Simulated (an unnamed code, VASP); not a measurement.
## Cross-check of SiTe2 between VASP and the unnamed code

Wanted: the spread between two codes on one cell, functional and k mesh. The cell is taken from a series of runs on this material, whose earlier steps may have relaxed, scaled, displaced or heated it; both programs get it as it stands.

Calculated with the unnamed code; plane waves, with VASP 6.6.1 beside it; PBE.

**1. The starting structure**

The cell holds 3 atoms: 1 Si and 2 Te. Cell: a = 3.542 Å, b = 3.542 Å, c = 31.000 Å, α = 90.0°, β = 90.0°, γ = 120.0°. Vacuum lies along c.

**2. VASP: zone-centre phonons, PBE**

Second derivatives magnify differences that forces hide, and they need a tight electronic threshold.

Lines of VASP's logs that name or quote its potential files are left out.

Contents of INCAR:

```
SYSTEM = SiTe2
PREC = Accurate
ENCUT = 500
EDIFF = 1E-08
NELM = 120
ISMEAR = 1
SIGMA = 0.2
LREAL = .FALSE.
ALGO = Normal
GGA = PE
NBANDS = 14
LORBIT = 11
LWAVE = .FALSE.
LCHARG = .FALSE.
ISIF = 2
LDIPOL = .TRUE.
IDIPOL = 3
DIPOL = 0.5 0.5 0.323
LVHAR = .TRUE.
IBRION = 8
LASPH = .TRUE.
GGA_COMPAT = .FALSE.
NELMDL = -8
KPAR = 2
```

Contents of POSCAR:

```
SiTe2
1.0
    3.5422608276      0.0000000000      0.0000000000
   -1.7711304138      3.0676878635      0.0000000000
    0.0000000000      0.0000000000     31.0000000000
Si Te
1 2
Direct
    0.3333333333      0.6666666667      0.3225806452
    0.6666666667      0.3333333333      0.3845074955
    0.6666666667      0.3333333333      0.2606537949
```

Contents of KPOINTS:

```
Automatic mesh
0
Gamma
15 15 1
0 0 0
```

Potentials, in the order of the species: Si and Te (PBE family, release 64).

Launch:

```console
> mpirun -np 2 vasp_std
```

Numbers of over 12 decimals in the logs are rounded to 6 here.

The program printed:

```text
[banner, memory and clock lines left out]
running    2 mpi-ranks, on    1 nodes
 distrk:  each k-point on    1 cores,    2 groups
 distr:  one band on    1 cores,    1 groups

 POSCAR found type information on POSCAR SiTe
 POSCAR found :  2 types and       3 ions
 LDA part: xc-table for (Slater+PW92), standard interpolation
 POSCAR, INCAR and KPOINTS ok, starting setup
 FFT: planning ... GRIDC
 FFT: planning ... GRID_SOFT
 FFT: planning ... GRID
 WAVECAR not read
 entering main loop
       N       E                     dE             d eps       ncg     rms          rms(c)
DAV:   1     0.100627943604E+03    0.10063E+03   -0.43767E+03   756   0.743E+02
DAV:   2    -0.166660516600E+01   -0.10229E+03   -0.94389E+02  1278   0.123E+02
DAV:   3    -0.106764947594E+02   -0.90099E+01   -0.88758E+01  1044   0.456E+01
DAV:   4    -0.109124724132E+02   -0.23598E+00   -0.23544E+00   994   0.913E+00
DAV:   5    -0.109208214972E+02   -0.83491E-02   -0.83485E-02  1196   0.183E+00
DAV:   6    -0.109209439682E+02   -0.12247E-03   -0.12247E-03  1092   0.177E-01
DAV:   7    -0.109209480777E+02   -0.41095E-05   -0.41096E-05  1234   0.296E-02
DAV:   8    -0.109209482233E+02   -0.14562E-06   -0.14544E-06  1106   0.369E-03    0.888E+00
DAV:   9    -0.108292640761E+02    0.91684E-01   -0.12091E-01   948   0.260E+00    0.491E+00
DAV:  10    -0.108182914154E+02    0.10973E-01   -0.43799E-02  1050   0.118E+00    0.787E-01
DAV:  11    -0.108177963348E+02    0.49508E-03   -0.27021E-03  1082   0.323E-01    0.273E-01
DAV:  12    -0.108172154590E+02    0.58088E-03   -0.61377E-04  1002   0.139E-01    0.943E-02
DAV:  13    -0.108171865037E+02    0.28955E-04   -0.45862E-05  1038   0.477E-02    0.193E-02
DAV:  14    -0.108171652054E+02    0.21298E-04   -0.77977E-05   990   0.383E-02    0.259E-02
[...]
DAV:  21    -0.108175068338E+02   -0.66993E-05   -0.19711E-07   912   0.119E-03    0.207E-04
DAV:  22    -0.108175089192E+02   -0.20854E-05   -0.31352E-08   968   0.539E-04    0.184E-04
DAV:  23    -0.108175110803E+02   -0.21611E-05   -0.42595E-08   860   0.519E-04    0.248E-04
DAV:  24    -0.108175116543E+02   -0.57404E-06   -0.39222E-09   744   0.218E-04    0.427E-05
DAV:  25    -0.108175119015E+02   -0.24715E-06   -0.11157E-09   678   0.124E-04    0.906E-05
DAV:  26    -0.108175119893E+02   -0.87836E-07    0.19653E-10   682   0.604E-05    0.373E-05
DAV:  27    -0.108175120076E+02   -0.18303E-07    0.49312E-10   666   0.275E-05    0.966E-06
DAV:  28    -0.108175120150E+02   -0.74184E-08    0.53897E-10   626   0.153E-05
   1 F= -.10817512E+02 E0= -.10816417E+02  d E =-.328585E-02
 Linear response reoptimize wavefunctions to high precision
DAV:   1    -0.108175120162E+02   -0.11927E-08    0.55047E-10   658   0.753E-06
DAV:   2    -0.108175120162E+02   -0.27285E-11    0.54957E-10   690   0.349E-06
 Linear response DOF=           4
 Linear response progress:
  Degree of freedom:   1/  4
       N       E                     dE             d eps       ncg     rms          rms(c)
RMM:   1    -0.158924019117E-01   -0.15892E-01    0.42947E-03  7259   0.716E-01
RMM:   2    -0.144254852415E-01    0.14669E-02   -0.94095E-04  5016   0.170E-01    0.629E-02
RMM:   3    -0.144227246744E-01    0.27606E-05   -0.41655E-05  5036   0.400E-02    0.358E-02
RMM:   4    -0.144423712195E-01   -0.19647E-04   -0.15920E-05  5178   0.243E-02    0.440E-03
RMM:   5    -0.144349828185E-01    0.73884E-05   -0.86400E-07  5411   0.631E-03    0.168E-03
RMM:   6    -0.144299524850E-01    0.50303E-05   -0.71671E-08  5531   0.153E-03    0.568E-04
RMM:   7    -0.144302113768E-01   -0.25889E-06   -0.32429E-09  5539   0.552E-04    0.127E-04
RMM:   8    -0.144308272630E-01   -0.61589E-06    0.11068E-08  5660   0.182E-04    0.321E-05
RMM:   9    -0.144307197015E-01    0.10756E-06    0.90849E-09  5703   0.620E-05    0.123E-05
RMM:  10    -0.144306845144E-01    0.35187E-07    0.69732E-10  5849   0.192E-05    0.261E-06
RMM:  11    -0.144306889126E-01   -0.43982E-08   -0.18657E-09  5587   0.974E-06    0.537E-07
 first order change of Fermi-energy   0.15117E-04
 force on displaced ion       1 direction 1 :  -2.058   0.000   0.000
 Linear response progress:
  Degree of freedom:   2/  4
       N       E                     dE             d eps       ncg     rms          rms(c)
RMM:   1    -0.374776386713E-01   -0.37478E-01    0.35638E-02  1830   0.972E-01
RMM:   2    -0.354626639872E-01    0.20150E-02   -0.24620E-03  1284   0.271E-01    0.245E-01
RMM:   3    -0.402807569306E-01   -0.48181E-02   -0.74362E-03  1525   0.240E-01    0.358E-01
RMM:   4    -0.302553420819E-01    0.10025E-01   -0.22292E-03  1426   0.145E-01    0.792E-02
RMM:   5    -0.303076325220E-01   -0.52290E-04   -0.34209E-04  1290   0.685E-02    0.265E-02
RMM:   6    -0.303125978503E-01   -0.49653E-05   -0.10732E-05  1301   0.172E-02    0.145E-02
RMM:   7    -0.303541164951E-01   -0.41519E-04   -0.78372E-06  1387   0.112E-02    0.302E-03
RMM:   8    -0.303547196817E-01   -0.60319E-06   -0.18065E-07  1329   0.281E-03    0.179E-03
RMM:   9    -0.303701783266E-01   -0.15459E-04   -0.77555E-07  1361   0.294E-03    0.958E-04
RMM:  10    -0.303783066664E-01   -0.81283E-05   -0.48865E-07  1341   0.206E-03    0.523E-04
RMM:  11    -0.303829317364E-01   -0.46251E-05   -0.23674E-07  1386   0.152E-03    0.255E-04
RMM:  12    -0.303856782319E-01   -0.27465E-05   -0.51926E-07  1421   0.137E-03    0.170E-04
RMM:  13    -0.303851102099E-01    0.56802E-06   -0.67444E-07  1455   0.538E-04    0.122E-04
RMM:  14    -0.303847069687E-01    0.40324E-06    0.12490E-07  1432   0.312E-04    0.443E-05
RMM:  15    -0.303839387802E-01    0.76819E-06   -0.11141E-07  1440   0.259E-04    0.457E-05
RMM:  16    -0.303834715071E-01    0.46727E-06   -0.70684E-08  1454   0.103E-04    0.229E-05
RMM:  17    -0.303832354065E-01    0.23610E-06   -0.32037E-08  1405   0.420E-05    0.399E-06
RMM:  18    -0.303831567634E-01    0.78643E-07    0.20389E-09  1396   0.191E-05    0.239E-06
RMM:  19    -0.303831499172E-01    0.68462E-08   -0.45033E-09  1283   0.123E-05    0.141E-06
 first order change of Fermi-energy  -0.17087E-01
 force on displaced ion       1 direction 3 :   0.000  -0.000   1.476
 Linear response progress:
  Degree of freedom:   3/  4
       N       E                     dE             d eps       ncg     rms          rms(c)
RMM:   1    -0.372186595541E-01   -0.37219E-01    0.24804E-02  7440   0.960E-01
RMM:   2    -0.367015566764E-01    0.51710E-03   -0.15590E-03  5157   0.249E-01    0.429E-02
RMM:   3    -0.367053311051E-01   -0.37744E-05   -0.86079E-05  5125   0.561E-02    0.328E-02
RMM:   4    -0.366949838012E-01    0.10347E-04   -0.78349E-06  5437   0.176E-02    0.196E-02
RMM:   5    -0.366876251085E-01    0.73587E-05   -0.28894E-06  5247   0.111E-02    0.198E-03
RMM:   6    -0.366836818131E-01    0.39433E-05   -0.32315E-07  5696   0.272E-03    0.878E-04
RMM:   7    -0.366814027866E-01    0.22790E-05   -0.32706E-07  5566   0.730E-04    0.444E-04
RMM:   8    -0.366808311519E-01    0.57163E-06   -0.94114E-08  5535   0.292E-04    0.204E-04
RMM:   9    -0.366809249550E-01   -0.93803E-07   -0.84290E-08  5756   0.114E-04    0.593E-05
RMM:  10    -0.366810647220E-01   -0.13977E-06   -0.15026E-08  5888   0.449E-05    0.140E-05
RMM:  11    -0.366810819182E-01   -0.17196E-07   -0.28676E-09  5860   0.187E-05    0.250E-06
RMM:  12    -0.366810864415E-01   -0.45233E-08    0.13344E-09  5886   0.804E-06    0.904E-07
 first order change of Fermi-energy   0.12853E-04
 force on displaced ion       2 direction 1 :  -1.345  -0.001  -0.000
 Linear response progress:
  Degree of freedom:   4/  4
       N       E                     dE             d eps       ncg     rms          rms(c)
RMM:   1    -0.917133426093E-01   -0.91713E-01    0.26948E-01  2180   0.164E+00
RMM:   2    -0.877345438511E-01    0.39788E-02   -0.45071E-03  1312   0.567E-01    0.332E-01
RMM:   3    -0.995666665928E-01   -0.11832E-01   -0.16821E-02  1529   0.380E-01    0.508E-01
RMM:   4    -0.771150567188E-01    0.22452E-01   -0.47989E-03  1493   0.219E-01    0.659E-02
RMM:   5    -0.770541175232E-01    0.60939E-04   -0.28499E-04  1329   0.661E-02    0.227E-02
RMM:   6    -0.771129683977E-01   -0.58851E-04   -0.93792E-06  1337   0.172E-02    0.162E-02
RMM:   7    -0.772369503419E-01   -0.12398E-03   -0.94710E-06  1374   0.127E-02    0.285E-03
RMM:   8    -0.772599305162E-01   -0.22980E-04   -0.62841E-07  1397   0.328E-03    0.214E-03
RMM:   9    -0.773256957620E-01   -0.65765E-04   -0.19481E-06  1328   0.449E-03    0.972E-04
RMM:  10    -0.773352903080E-01   -0.95945E-05   -0.25603E-07  1370   0.124E-03    0.787E-04
RMM:  11    -0.773635338032E-01   -0.28243E-04   -0.14155E-06  1327   0.284E-03    0.374E-04
RMM:  12    -0.773646572173E-01   -0.11234E-05   -0.52276E-07  1433   0.553E-04    0.283E-04
RMM:  13    -0.773678041166E-01   -0.31469E-05   -0.32078E-07  1436   0.116E-03    0.189E-04
RMM:  14    -0.773686245180E-01   -0.82040E-06   -0.24939E-07  1432   0.354E-04    0.101E-04
[...]
RMM:  19    -0.773646091914E-01    0.10871E-06   -0.39428E-08  1421   0.263E-05    0.958E-06
RMM:  20    -0.773644512578E-01    0.15793E-06    0.12085E-09  1436   0.208E-05    0.594E-06
RMM:  21    -0.773644346270E-01    0.16631E-07    0.19711E-09  1381   0.112E-05    0.284E-06
RMM:  22    -0.773644653096E-01   -0.30683E-07    0.55631E-09  1303   0.831E-06    0.129E-06
RMM:  23    -0.773645115623E-01   -0.46253E-07    0.16188E-09  1182   0.448E-06    0.973E-07
RMM:  24    -0.773645589054E-01   -0.47343E-07    0.27132E-09  1192   0.437E-06    0.568E-07
RMM:  25    -0.773645791510E-01   -0.20246E-07    0.36873E-09   956   0.336E-06    0.251E-07
RMM:  26    -0.773645864656E-01   -0.73146E-08    0.10237E-09   860   0.313E-06    0.190E-07
 first order change of Fermi-energy   0.65411E+00
 force on displaced ion       2 direction 3 :   0.000   0.000  -6.662
 Linear response finished
```

Parts of OUTCAR (step 2):

```text
ion  position               nearest neighbor table
   1  0.333  0.667  0.323-   3 2.80   2 2.80   3 2.80   2 2.80   3 2.80   2 2.80
   2  0.667  0.333  0.385-   1 2.80   1 2.80   1 2.80
   3  0.667  0.333  0.261-   1 2.80   1 2.80   1 2.80

  LATTYP: Found a hexagonal cell.
 ALAT       =     3.5422608276
 C/A-ratio  =     8.7514730023

 Subroutine GETGRP returns: Found 12 space group operations
 (whereof  6 operations were pure point group operations)

The static configuration has the point symmetry C_3v.
 The point group associated with its full space group is D_3h.

 Found     27 irreducible k-points:

   k-points           NKPTS =     27   k-points in BZ     NKDIM =     27   number of bands    NBANDS=     14

   dimension x,y,z NGX =    28 NGY =   28 NGZ =  240
   dimension x,y,z NGXF=    56 NGYF=   56 NGZF=  480

   ENCUT  =  500.0 eV  36.75 Ry    6.06 a.u.   6.46  6.46 56.52*2*pi/ulx,y,z

   NELECT =      16.0000    total number of electrons

 k-points in reciprocal lattice and weights: Automatic mesh
   0.00000000  0.00000000  0.00000000       0.004
   0.06666667 -0.00000000  0.00000000       0.027
   0.13333333  0.00000000  0.00000000       0.027
   0.20000000  0.00000000  0.00000000       0.027
   0.26666667  0.00000000  0.00000000       0.027
   0.33333333  0.00000000  0.00000000       0.027
   0.40000000  0.00000000  0.00000000       0.027
   0.46666667 -0.00000000  0.00000000       0.027
   0.06666667  0.06666667  0.00000000       0.027
[...]
0.33333333  0.26666667  0.00000000       0.053
   0.33333333  0.33333333  0.00000000       0.009

 dipolmoment           0.000000      0.000000      0.000000 electrons x Angstroem

 average (electrostatic) potential at core
       1 -91.9176       2 -96.5613       3 -96.5614

  Total        0.4742561      0.4742561      0.0182603      0.0000000      0.0000000      0.0000000
  in kB        2.2556416      2.2556416      0.0868489      0.0000000      0.0000000      0.0000000
  external PRESSURE =       1.5327107 kB  Pullay stress =       0.0000000 kB

  energy-cutoff  :      500.00
  volume of cell :      336.86
      direct lattice vectors                 reciprocal lattice vectors
     3.542260828  0.000000000  0.000000000     0.282305581  0.162989203  0.000000000
    -1.771130414  3.067687863  0.000000000     0.000000000  0.325978406  0.000000000
     0.000000000  0.000000000 31.000000000     0.000000000  0.000000000  0.032258065

 POSITION                                       TOTAL-FORCE (eV/Angst)
 -----------------------------------------------------------------------------------
     -0.00000      2.04513     10.00000        -0.000000     -0.000000      0.000000
      1.77113      1.02256     11.91973         0.000000     -0.000000      0.005926
      1.77113      1.02256      8.08027        -0.000000      0.000000     -0.005926
 -----------------------------------------------------------------------------------
    total drift:                                0.000000     -0.000000      0.000004

 Eigenvectors and eigenvalues of the dynamical matrix
 ----------------------------------------------------

   1 f  =    5.023660 THz    31.564584 2PiTHz  167.571246 cm-1    20.776177 meV
             X         Y         Z           dx          dy          dz
     -0.000000  2.045125 10.000000    -0.000000    0.000000    0.465483
      1.771130  1.022563 11.919732     0.000000   -0.000000   -0.625830
      1.771130  1.022563  8.080268     0.000000   -0.000000   -0.625830

   2 f  =    4.458675 THz    28.014679 2PiTHz  148.725375 cm-1    18.439588 meV
             X         Y         Z           dx          dy          dz
     -0.000000  2.045125 10.000000    -0.949164    0.000008   -0.000000
      1.771130  1.022563 11.919732     0.222584   -0.000002   -0.000000
      1.771130  1.022563  8.080268     0.222584   -0.000002    0.000000

   3 f  =    4.458675 THz    28.014679 2PiTHz  148.725375 cm-1    18.439588 meV
             X         Y         Z           dx          dy          dz
     -0.000000  2.045125 10.000000    -0.000008   -0.949164   -0.000000
      1.771130  1.022563 11.919732     0.000002    0.222584    0.000000
      1.771130  1.022563  8.080268     0.000002    0.222584   -0.000000

   4 f  =    3.289024 THz    20.665550 2PiTHz  109.710044 cm-1    13.602306 meV
             X         Y         Z           dx          dy          dz
     -0.000000  2.045125 10.000000     0.000000   -0.000000    0.000000
      1.771130  1.022563 11.919732    -0.000000    0.000000   -0.707107
      1.771130  1.022563  8.080268     0.000000   -0.000000    0.707107

   5 f  =    1.784019 THz    11.209325 2PiTHz   59.508482 cm-1     7.378108 meV
             X         Y         Z           dx          dy          dz
     -0.000000  2.045125 10.000000    -0.000000   -0.000000   -0.000000
      1.771130  1.022563 11.919732    -0.707107   -0.000020   -0.000000
      1.771130  1.022563  8.080268     0.707107    0.000020   -0.000000

   6 f  =    1.784019 THz    11.209325 2PiTHz   59.508482 cm-1     7.378108 meV
             X         Y         Z           dx          dy          dz
     -0.000000  2.045125 10.000000    -0.000000   -0.000000   -0.000000
      1.771130  1.022563 11.919732     0.000020   -0.707107   -0.000000
      1.771130  1.022563  8.080268    -0.000020    0.707107    0.000000

   7 f/i=    0.000398 THz     0.002500 2PiTHz    0.013272 cm-1     0.001645 meV
             X         Y         Z           dx          dy          dz
     -0.000000  2.045125 10.000000    -0.297304   -0.103428    0.000000
      1.771130  1.022563 11.919732    -0.633897   -0.220524    0.000000
      1.771130  1.022563  8.080268    -0.633897   -0.220524   -0.000000

   8 f/i=    0.000398 THz     0.002500 2PiTHz    0.013272 cm-1     0.001645 meV
             X         Y         Z           dx          dy          dz
     -0.000000  2.045125 10.000000    -0.103428    0.297304   -0.000000
      1.771130  1.022563 11.919732    -0.220524    0.633897   -0.000000
      1.771130  1.022563  8.080268    -0.220524    0.633897    0.000000

   9 f/i=    4.835355 THz    30.381430 2PiTHz  161.290072 cm-1    19.997411 meV
             X         Y         Z           dx          dy          dz
     -0.000000  2.045125 10.000000    -0.000000    0.000000   -0.885057
      1.771130  1.022563 11.919732    -0.000000    0.000000   -0.329146
      1.771130  1.022563  8.080268    -0.000000    0.000000   -0.329146

 ELASTIC MODULI CONTR FROM IONIC RELAXATION (kBar)
 Direction    XX          YY          ZZ          XY          YZ          ZX
 --------------------------------------------------------------------------------
 XX         -62.3332     -8.4586    -84.2013      0.0000     -0.0000     -0.0000
 YY          -8.4586    -62.3332    -84.2013     -0.0000      0.0000      0.0000
 ZZ         -84.2013    -84.2013   -200.3016     -0.0000      0.0000     -0.0000
 XY           0.0000     -0.0000     -0.0000    -26.9373     -0.0000      0.0000
 YZ           0.0000      0.0000      0.0000     -0.0000    -10.0171      0.0000
 ZX          -0.0000      0.0000     -0.0000      0.0000      0.0000    -91.5796
 --------------------------------------------------------------------------------

 vacuum level on the upper side and lower side of the slab         2.719         2.719
```

Energies printed during the response cycles are not total energies of the cell.

**Correction: the dipole correction in a response run**

The input of VASP's phonon run in step 2 combines linear response (IBRION = 8) with the dipole correction (LDIPOL). VASP doesn't warn of that, but in this version the combination can spoil the modes that move atoms along the normal. The modes show it: a free slab can be moved in any direction at no cost, so three of them must be zero, yet only two lie within 10 cm⁻¹ of zero.

The rerun leaves the dipole correction out. Changes to INCAR:

```diff
-LDIPOL = .TRUE.
-IDIPOL = 3
-DIPOL = 0.5 0.5 0.323
-LVHAR = .TRUE.
-KPAR = 2
+KPAR = 4
```

KPAR shares the k points among the ranks. The runs side by side:

| run | LDIPOL |
| --- | --- |
| first run | on |
| rerun | off |
| finite displacements | on |

The modes in cm⁻¹, with imaginary ones negative and each column sorted, so that a row need not be the same vibration throughout:

| no. | first run | rerun | finite displacements |
| --- | --- | --- | --- |
| 1 | -161.3 | 0.0 | 0.0 |
| 2 | 0.0 | 0.0 | 0.0 |
| 3 | 0.0 | 0.0 | 0.0 |
| 4 | 59.5 | 59.5 | 58.1 |
| 5 | 59.5 | 59.5 | 58.1 |
| 6 | 109.7 | 109.7 | 109.9 |
| 7 | 148.7 | 148.7 | 148.9 |
| 8 | 148.7 | 148.7 | 148.9 |
| 9 | 167.6 | 171.1 | 171.3 |

Finite displacements (IBRION = 6) are an independent check, and do work with the dipole correction. Row by row, the rerun and that check differ by at most 1.4 cm⁻¹. The first run was on 2 MPI ranks of AMD EPYC 9R45 (Zen 5), shared host. The new runs used another build of VASP 6.6.1, on 4 MPI ranks of AMD EPYC (Zen 4) in a virtual machine, shared host.

Row by row, the first run and the rerun differ most at no. 1 (-161.3 against 0.0 cm⁻¹). The new values replace the first ones. The other numbers above are still those of the first settings.

(Continued in part 2 of 2.)

[Lines on the potential files, build, host, timing and source positions are cut from VASP's logs without a mark.]

[Logs are printed without paths, hosts, clocks, repeated set-up lines and the standing remarks that a program may print on its own settings, such as how far it seeks lower states.]

[Hosts, paths, dates, database ids (printed as entryN), source tags and the programs' standing remarks are cut or masked in the printed files.]

[VASP runs that did not converge can be left out without a line of their own.]
